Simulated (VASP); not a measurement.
# Mg (Im-3m) in VASP: further runs

Runs on Mg. Level: LDA. Tasks: single point, relaxation of cell and atoms.

Everything below comes from runs of VASP 6.6.1. Logs are shortened: lines on timing, memory, paths and dates and some standing lists are left out, and cuts for length are marked.

### 1 The cell of the first run

Symmetry: Im-3m, No. 229, cubic system. The conventional cell has a = 3.554 Å, b = 3.554 Å, c = 3.554 Å, α = 90.00°, β = 90.00°, γ = 90.00°. Mg (site symmetry m-3m) has 14 Mg at 3.08 to 3.55 Å within 4.1 Å.

### 2 Single point, LDA (volume scaled by 1.04)

Input file INCAR:

```
PREC     = Accurate       # precision mode
ENCUT    = 520            # plane-wave cutoff, eV
EDIFF    = 1E-6           # SCF threshold, eV
ISMEAR   = -1             # smearing method
SIGMA    = 0.1            # smearing width, eV
LREAL    = F              # projectors in reciprocal space
LASPH    = T              # aspherical terms in the spheres
NELM     = 60             # most SCF steps
ALGO     = Normal         # electronic algorithm
ISIF     = 2              # what is computed and relaxed
LWAVE    = F              # write WAVECAR
LCHARG   = T              # write CHGCAR
GGA      = CA             # functional
LELF     = T              # ELF
LVHAR    = T            
NBANDS   = 7              # bands
```

Input file KPOINTS:

```
regular mesh
0
Gamma
  14 14 14
```

Input file POSCAR:

```
Mg
1.0
   -1.7771051713      1.7771051713      1.7771051713
    1.7771051713     -1.7771051713      1.7771051713
    1.7771051713      1.7771051713     -1.7771051713
Mg
1
Direct
    0.0000000000      0.0000000000      0.0000000000
```

Potentials or basis: VASP PAW LDA potentials, release 64 (Mg).

On the command line:

```
cat potpaw_LDA.64/Mg/POTCAR > POTCAR
mpirun -np 1 vasp_std > vasp.out
```

OUTCAR:

```text
PREC = Accurate
   ENCUT = 520
   EDIFF = 1E-6
   ISMEAR = -1
   LREAL = F
   LASPH = T
   NELM = 60
   ISIF = 2
   GGA = CA

 ion  position               nearest neighbor table
   1  0.000  0.000  0.000-

  LATTYP: Found a body centered cubic cell.
 ALAT       =     3.5542103426

  Lattice vectors:

 A1 = (  -1.7771051713,   1.7771051713,   1.7771051713)
 A2 = (   1.7771051713,  -1.7771051713,   1.7771051713)
 A3 = (   1.7771051713,   1.7771051713,  -1.7771051713)

Analysis of symmetry for initial positions (statically):
=====================================================================
 Subroutine PRICEL returns:
 Original cell was already a primitive cell.

 Routine SETGRP: Setting up the symmetry group for a
 body centered cubic supercell.

 Subroutine GETGRP returns: Found 48 space group operations
 (whereof 48 operations were pure point group operations)
 out of a pool of 48 trial point group operations.

The static configuration has the point symmetry O_h .

Analysis of symmetry for dynamics (positions and initial velocities):
=====================================================================
 Subroutine PRICEL returns:
 Original cell was already a primitive cell.

 Routine SETGRP: Setting up the symmetry group for a
 body centered cubic supercell.

 Subroutine GETGRP returns: Found 48 space group operations
 (whereof 48 operations were pure point group operations)
 out of a pool of 48 trial point group operations.

The dynamic configuration has the point symmetry O_h .

 Subroutine INISYM returns: Found 48 space group operations
 (whereof 48 operations are pure point group operations),
 and found     1 'primitive' translations

----------------------------------------------------------------------------------------

                                     Primitive cell

  volume of cell :      22.4491

  direct lattice vectors                    reciprocal lattice vectors
    -1.777105171  1.777105171  1.777105171     0.000000000  0.281356449  0.281356449
     1.777105171 -1.777105171  1.777105171     0.281356449  0.000000000  0.281356449
     1.777105171  1.777105171 -1.777105171     0.281356449  0.281356449  0.000000000

  length of vectors
     3.078036447  3.078036447  3.078036447     0.397898106  0.397898106  0.397898106

  position of ions in fractional coordinates (direct lattice)
     0.000000000  0.000000000  0.000000000

[... 68 lines left out ...]
   ICHARG =      2    charge: 1-file 2-atom 10-const
   ISPIN  =      1    spin polarized calculation?
   LNONCOLLINEAR =      F non collinear calculations
   LSORBIT =      F    spin-orbit coupling
   LASPH  =      T    aspherical Exc in radial PAW
   ENCUT  =  520.0 eV  38.22 Ry    6.18 a.u.   5.72  5.72  5.72*2*pi/ulx,y,z
   NELM   =     60;   NELMIN=  2; NELMDL= -5     # of ELM steps
   EDIFF  = 0.1E-05   stopping-criterion for ELM
   LREAL  =      F    real-space projection
   EDIFFG = 0.1E-04   stopping-criterion for IOM
   NSW    =      0    number of steps for IOM
   IBRION =     -1    ionic relax: 0-MD 1-quasi-New 2-CG
   NFREE  =      0    steps in history (QN), initial steepest desc. (CG)
   ISIF   =      2    stress and relaxation
   ISYM   =      2    0-nonsym 1-usesym 2-fastsym
   POTIM  = 0.5000    time-step for ionic-motion
   TEBEG  =    0.0;   TEEND  =   0.0 temperature during run
   PSTRESS=    0.0 pullay stress
   NELECT =       2.0000    total number of electrons
   NUPDOWN=      -1.0000    fix difference up-down
   EMIN   =  10.00;   EMAX   =-10.00  energy-range for DOS
   EFERMI =   0.00;   METHOD = LEGACY
   ISMEAR =    -1;   SIGMA  =   0.10  broadening in eV -4-tet -1-fermi 0-gaus
   EFERMI_NEDOS =   21; number of points for ismear=-14 and -15
   IALGO  =     38    algorithm
   IMIX   =      4    mixing-type and parameters
     AMIX     =   0.40;   BMIX     =  1.00
     AMIX_MAG =   1.60;   BMIX_MAG =  1.00
  volume/ion in A,a.u.               =      22.45       151.49
  Fermi-wavevector in a.u.,A,eV,Ry     =   0.731170  1.381711  7.273805  0.534610
  Thomas-Fermi vector in A             =   1.823321
   LORBIT       =      0    0 simple, 1 ext, 2 COOP (PROOUT), +10 PAW based schemes
   GGA     = CA    functional components
   LHFCALC =     F    Hartree Fock is set to
   AEXX    =    0.0000 exact exchange contribution
   IVDW    =     0    specifies the selected vdW correction
   LEPSILON=     F    determine dielectric tensor
   LRPA    =     F    only Hartree local field effects (RPA)
 non-spin polarized calculation
  energy-cutoff  :      520.00
  volume of cell :       22.45
 maximum number of plane-waves:       622
   NGX = 11   NGY = 11   NGZ = 11

 number of electron       2.0000000 magnetization

 Free energy of the ion-electron system (eV)
  ---------------------------------------------------
  ext. energy  EPLUGINS =         0.00000000
  ---------------------------------------------------
  free energy    TOTEN  =        -1.78302419 eV

  energy without entropy =       -1.76984856  energy(sigma->0) =       -1.77643638

 E-fermi :   2.6309     XC(G=0):  -8.7557

 val. band max:        2.5820306265   @ k =  -0.4286   0.5000   0.0714
 cond. band min:       2.6810695677   @ k =   0.3571   0.2143   0.0714
 fundamental gap:      0.0990389412
 Fermi energy:         2.6309361830

 k-point     1 :       0.0000    0.0000    0.0000
  band No.  band energies     occupation
      1      -4.4265      2.00000
      2      15.6788      0.00000
      3      15.6788      0.00000
      4      15.6788      0.00000
      5      17.7239      0.00000
      6      17.7239      0.00000
      7      17.7240      0.00000
[... 221 lines left out ...]
 k-point    24 :       0.3571    0.2857    0.0000
  band No.  band energies     occupation
      1       2.4420      1.73747
      2       2.9493      0.07955
      3       4.5788      0.00000
      4      10.7935      0.00000
      5      16.8450      0.00000
      6      18.0974      0.00000
      7      18.8347      0.00000

 [... further k-points ...]
[... 5 lines left out ...]
  --------------------------------------------------------------------------------------
  -------------------------------------------------------------------------------------
  Total       -0.2399043     -0.2399043     -0.2399043      0.0000000      0.0000000      0.0000000
  in kB      -17.1217954    -17.1217954    -17.1217954      0.0000000      0.0000000      0.0000000
  external PRESSURE =     -17.1217954 kB  Pullay stress =       0.0000000 kB

 VOLUME and BASIS-vectors are now :
 -----------------------------------------------------------------------------
  energy-cutoff  :      520.00
  volume of cell :       22.45
      direct lattice vectors                 reciprocal lattice vectors
    -1.777105171  1.777105171  1.777105171     0.000000000  0.281356449  0.281356449
     1.777105171 -1.777105171  1.777105171     0.281356449  0.000000000  0.281356449
     1.777105171  1.777105171 -1.777105171     0.281356449  0.281356449  0.000000000

 POSITION                                       TOTAL-FORCE (eV/Angst)
 -----------------------------------------------------------------------------------
      0.00000      0.00000      0.00000        -0.000000      0.000000      0.000000
 -----------------------------------------------------------------------------------
    total drift:                               -0.000000      0.000000      0.000000

  FREE ENERGIE OF THE ION-ELECTRON SYSTEM (eV)
  ---------------------------------------------------
  free  energy   TOTEN  =        -1.7830241939 eV

  energy  without entropy=       -1.7698485629  energy(sigma->0) =       -1.77643638
```

Wall time 25 s (1 thread of Intel Xeon 6975P-C, shared host); peak memory 0.1 GiB.

What came out:

- Free energy: -1.7830 eV
- Pressure: -1.7 GPa
- Band gap on the k mesh: zero (band 1 reaches 6.48 eV, above the bottom of band 2 at 1.66 eV)

Caveat: the cell differs from its parent crystal (volume scaled by 1.04).

### 3 Relaxation of cell and atoms, LDA

This run uses another cell than the first one, of 23.24 Å³/atom, 1.035 times its volume.

Input file INCAR:

```
  PREC = Accurate
  ENCUT = 600
  EDIFF = 1E-7
  ISMEAR = -1
  SIGMA = 0.1
  LREAL = F
  LASPH = T
  NELM = 60
  ALGO = Normal
  ISIF = 3
  LWAVE = F
  LCHARG = F
  GGA = CA
  IBRION = 2
  NSW = 80
  EDIFFG = -0.01
```

Input file KPOINTS:

```
regular mesh
0
Gamma
  12 12 12
```

Input file POSCAR:

```
Mg
1.0
   -1.7976546712      1.7976546712      1.7976546712
    1.7976546712     -1.7976546712      1.7976546712
    1.7976546712      1.7976546712     -1.7976546712
Mg
1
Direct
    0.0000000000      0.0000000000      0.0000000000
```

Potentials or basis: VASP PAW LDA potentials, release 64 (Mg).

On the command line:

```
cat potpaw_LDA.64/Mg/POTCAR > POTCAR
mpirun -np 1 vasp_std > vasp.out
```

OUTCAR:

```text
PREC = Accurate
   ENCUT = 600
   EDIFF = 1E-7
   ISMEAR = -1
   LREAL = F
   LASPH = T
   NELM = 60
   ISIF = 3
   GGA = CA
   IBRION = 2
   NSW = 80
   EDIFFG = -0.01

 ion  position               nearest neighbor table
   1  0.000  0.000  0.000-

  LATTYP: Found a body centered cubic cell.
 ALAT       =     3.5953093424

  Lattice vectors:

 A1 = (  -1.7976546712,   1.7976546712,   1.7976546712)
 A2 = (   1.7976546712,  -1.7976546712,   1.7976546712)
 A3 = (   1.7976546712,   1.7976546712,  -1.7976546712)

Analysis of symmetry for initial positions (statically):
=====================================================================
 Subroutine PRICEL returns:
 Original cell was already a primitive cell.

 Routine SETGRP: Setting up the symmetry group for a
 body centered cubic supercell.

 Subroutine GETGRP returns: Found 48 space group operations
 (whereof 48 operations were pure point group operations)
 out of a pool of 48 trial point group operations.

The static configuration has the point symmetry O_h .

Analysis of symmetry for dynamics (positions and initial velocities):
[... 166 lines left out ...]
  Total       -0.4004904     -0.4004904     -0.4004904     -0.0000000      0.0000000      0.0000000
  in kB      -27.6136566    -27.6136566    -27.6136566     -0.0000000      0.0000000      0.0000000
  external PRESSURE =     -27.6136566 kB  Pullay stress =       0.0000000 kB
[... 57 lines left out ...]
--------------------------------------- Ionic step        3  -------------------------------------------

 number of electron       2.0000000 magnetization

 Free energy of the ion-electron system (eV)
  ---------------------------------------------------
  ext. energy  EPLUGINS =         0.00000000
  ---------------------------------------------------
  free energy    TOTEN  =        -1.78488089 eV

  energy without entropy =       -1.76968780  energy(sigma->0) =       -1.77728434

 E-fermi :   2.8361     XC(G=0):  -8.9088

 val. band max:        2.7827862005   @ k =   0.4167   0.0833   0.0000
 cond. band min:       2.8809933936   @ k =  -0.4167  -0.4167   0.0833
 fundamental gap:      0.0982071930
 Fermi energy:         2.8361163204

 k-point     1 :       0.0000    0.0000    0.0000
  band No.  band energies     occupation
      1      -4.3809      2.00000
      2      16.2437      0.00000
      3      16.2437      0.00000
      4      16.2437      0.00000
      5      18.4116      0.00000
[... 177 lines left out ...]
 k-point    24 :       0.4167    0.0833    0.0833
  band No.  band energies     occupation
      1       1.6038      1.99999
      2       2.2471      1.99448
      3       9.0317      0.00000
      4      10.2599      0.00000
      5      16.7998      0.00000

 [... further k-points ...]

------------------------ aborting loop because EDIFF is reached ----------------------------------------

  FORCE on cell =-STRESS in cart. coord.  units (eV):
  Direction    XX          YY          ZZ          XY          YZ          ZX
  --------------------------------------------------------------------------------------
  -------------------------------------------------------------------------------------
  Total       -0.0065699     -0.0065699     -0.0065699      0.0000000     -0.0000000      0.0000000
  in kB       -0.4912776     -0.4912776     -0.4912776      0.0000000     -0.0000000      0.0000000
  external PRESSURE =      -0.4912776 kB  Pullay stress =       0.0000000 kB
[... 16 lines left out ...]
  FREE ENERGIE OF THE ION-ELECTRON SYSTEM (eV)
  ---------------------------------------------------
  free  energy   TOTEN  =        -1.7848808943 eV

  energy  without entropy=       -1.7696877952  energy(sigma->0) =       -1.77728434

 reached required accuracy - stopping structural energy minimisation
```

CONTCAR:

```text
Mg
   1.00000000000000
    -1.7496842739172715    1.7496842739172715    1.7496842739172715
     1.7496842739172715   -1.7496842739172715    1.7496842739172715
     1.7496842739172715    1.7496842739172715   -1.7496842739172715
  Mg
     1
Direct
     0.0000000000000000    0.0000000000000000    0.0000000000000000

  0.00000000E+00  0.00000000E+00  0.00000000E+00
```

Wall time 44 s (1 thread of Intel Xeon 6975P-C, shared host); peak memory 0.12 GiB.

What came out:

```
Free energy                            : -1.7849 eV
Relaxed volume                         : 21.43 Å³/atom
Relaxed cell                           : a = 3.031 Å, b = 3.031 Å, c = 3.031 Å, α = 109.47°, β = 109.47°, γ = 109.47°
Space group after relaxing (to 0.05 Å) : Im-3m (No. 229)
Energy gained by relaxing              : 17.0 meV/atom
Ionic steps                            : 3
Pressure after relaxing                : 0.0 GPa
Band gap on the k mesh                 : zero (band 1 reaches 6.87 eV, above the bottom of band 2 at 1.92 eV)
```

The path:
```
step  energy change (eV)  largest force (eV/Å)  pressure (GPa)  volume (Å³)
   1              0.0000                0.0000           -2.76        23.24
   2             -0.0155                0.0000           -0.90        21.92
   3             -0.0170                0.0000           -0.05        21.43
```

Final structure:
```cif
data_structure
_symmetry_space_group_name_H-M 'P 1'
_symmetry_Int_Tables_number 1
_cell_length_a 3.0305
_cell_length_b 3.0305
_cell_length_c 3.0305
_cell_angle_alpha 109.471
_cell_angle_beta 109.471
_cell_angle_gamma 109.471
_cell_volume 21.43
loop_
_atom_site_label
_atom_site_type_symbol
_atom_site_fract_x
_atom_site_fract_y
_atom_site_fract_z
_atom_site_occupancy
Mg1 Mg 0.00000 0.00000 0.00000 1
```

### 4 Relaxation of cell and atoms, LDA

This run uses another cell than the first one, of 23.24 Å³/atom, 1.035 times its volume.

Edit INCAR of step 3 so:

```diff
@@ -7,3 +7,3 @@
   LASPH = T
-  NELM = 60
+  NELM = 120
   ALGO = Normal
@@ -16 +16,3 @@
   EDIFFG = -0.01
+  GGA_COMPAT = F
+  NELMIN = 4
```

KPOINTS is that of step 3.

POSCAR is that of step 3.

Potentials or basis: VASP PAW LDA potentials, release 64 (Mg_sv).

On the command line:

```
cat potpaw_LDA.64/Mg_sv/POTCAR > POTCAR
mpirun -np 1 vasp_std > vasp.out
```

Wall time 21 s (1 thread of Intel Xeon 6975P-C (Granite Rapids), shared host); peak memory 0.15 GiB.

It converged, with:

* Free energy: -1.7632 eV
* Relaxed volume: 21.33 Å³/atom
* Relaxed cell: a = 3.026 Å, b = 3.026 Å, c = 3.026 Å, α = 109.47°, β = 109.47°, γ = 109.47°
* Space group after relaxing (to 0.05 Å): Im-3m (No. 229)
* Energy gained by relaxing: 18.0 meV/atom
* Ionic steps: 3
* Pressure after relaxing: 0.0 GPa
* Band gap on the k mesh: zero (band 5 reaches 6.65 eV, above the bottom of band 6 at 1.70 eV)

The path:
```tsv
step	energy change (eV)	largest force (eV/Å)	pressure (GPa)	volume (Å³)
1	0.0000	0.0000	-2.80	23.24
2	-0.0161	0.0000	-0.98	21.90
3	-0.0180	0.0000	-0.04	21.33
```

Final structure:
```cif
data_structure
_symmetry_space_group_name_H-M 'P 1'
_symmetry_Int_Tables_number 1
_cell_length_a 3.0259
_cell_length_b 3.0259
_cell_length_c 3.0259
_cell_angle_alpha 109.471
_cell_angle_beta 109.471
_cell_angle_gamma 109.471
_cell_volume 21.33
loop_
_atom_site_label
_atom_site_type_symbol
_atom_site_fract_x
_atom_site_fract_y
_atom_site_fract_z
_atom_site_occupancy
Mg1 Mg 0.00000 0.00000 0.00000 1
```

Levels at points of the mesh, in eV from the Fermi level:
```
           k point  band 3  band 4  band 5  band 6  band 7  band 8
(0.00, 0.00, 0.00)  -42.62  -42.62   -7.23   13.42   13.42   13.42
(0.50, 0.00, 0.00)  -42.63  -42.62   -1.55   -0.91    8.89    9.77
(0.50, 0.50, 0.50)  -42.65  -42.65    4.04    4.04    4.04    4.10
```

Caveat: the cutoff is under 1.25 times the usual one of these potentials, so pressure, stress and relaxed cells hold a basis-set (Pulay) error.

### 5 Summary

| task | potentials or basis | cell | k mesh | cutoff (eV) | second run | gap on the mesh (eV) | pressure (GPa) | relaxed volume (Å³/atom) |
| --- | --- | --- | --- | --- | --- | --- | --- | --- |
| single point | VASP PAW LDA potentials, release 64 (Mg) | a = 3.078 Å, angles 109.5°, 1 atom | 14 × 14 × 14 | 520 | - | none | -1.7 | - |
| relaxation of cell and atoms | VASP PAW LDA potentials, release 64 (Mg) | relaxed from a = 3.114 Å, angles 109.5°, 1 atom | 12 × 12 × 12 | 600 | - | none | 0.0 | 21.43 |
| relaxation of cell and atoms | VASP PAW LDA potentials, release 64 (Mg_sv) | relaxed from a = 3.114 Å, angles 109.5°, 1 atom | 12 × 12 × 12 | 600 | valence_matched | none | 0.0 | 21.33 |

Alike in all rows: level LDA; no spin polarisation; smearing fermi-dirac 0.1 eV.

Caveats: the cutoff is under 1.25 times the usual one of these potentials, so pressure, stress and relaxed cells hold a basis-set (Pulay) error (some runs).

Total energies depend on the potentials used, so only differences within one code and one set of settings carry meaning.

The «fundamental gap» in VASP's log is the distance between the sampled levels on either side of the Fermi energy, which even a metal has on a finite mesh.

Refining the calculation:

There is a fault in the input of one of the VASP runs behind these results (Mg, LDA, 12×12×12 mesh, Mg_sv). ENCUT = 600 eV leaves little margin over the default cutoff (ENMAX) of the Mg_sv potential. An incomplete basis shows most in the stress, where it acts as a false pressure (Pulay stress), and so also in a relaxed cell. The usual choice for stresses is about 1.3 times the largest ENMAX.

The run was repeated with this line in the INCAR, and nothing else changed:

```
ENCUT = 650
```

|  | first run | second run |
| --- | --- | --- |
| relaxed volume per atom (Å³) | 21.33 | 21.22 |
| relaxed length of the first cell vector (Å) | 3.026 | 3.021 |

Here the values hardly move, which could only be known by checking.

Both runs used VASP 6.6.1, the later one in a build with local bug fixes that don't change this comparison. The second took 16 s on one core of an Intel Xeon 6975P-C, on a shared host.
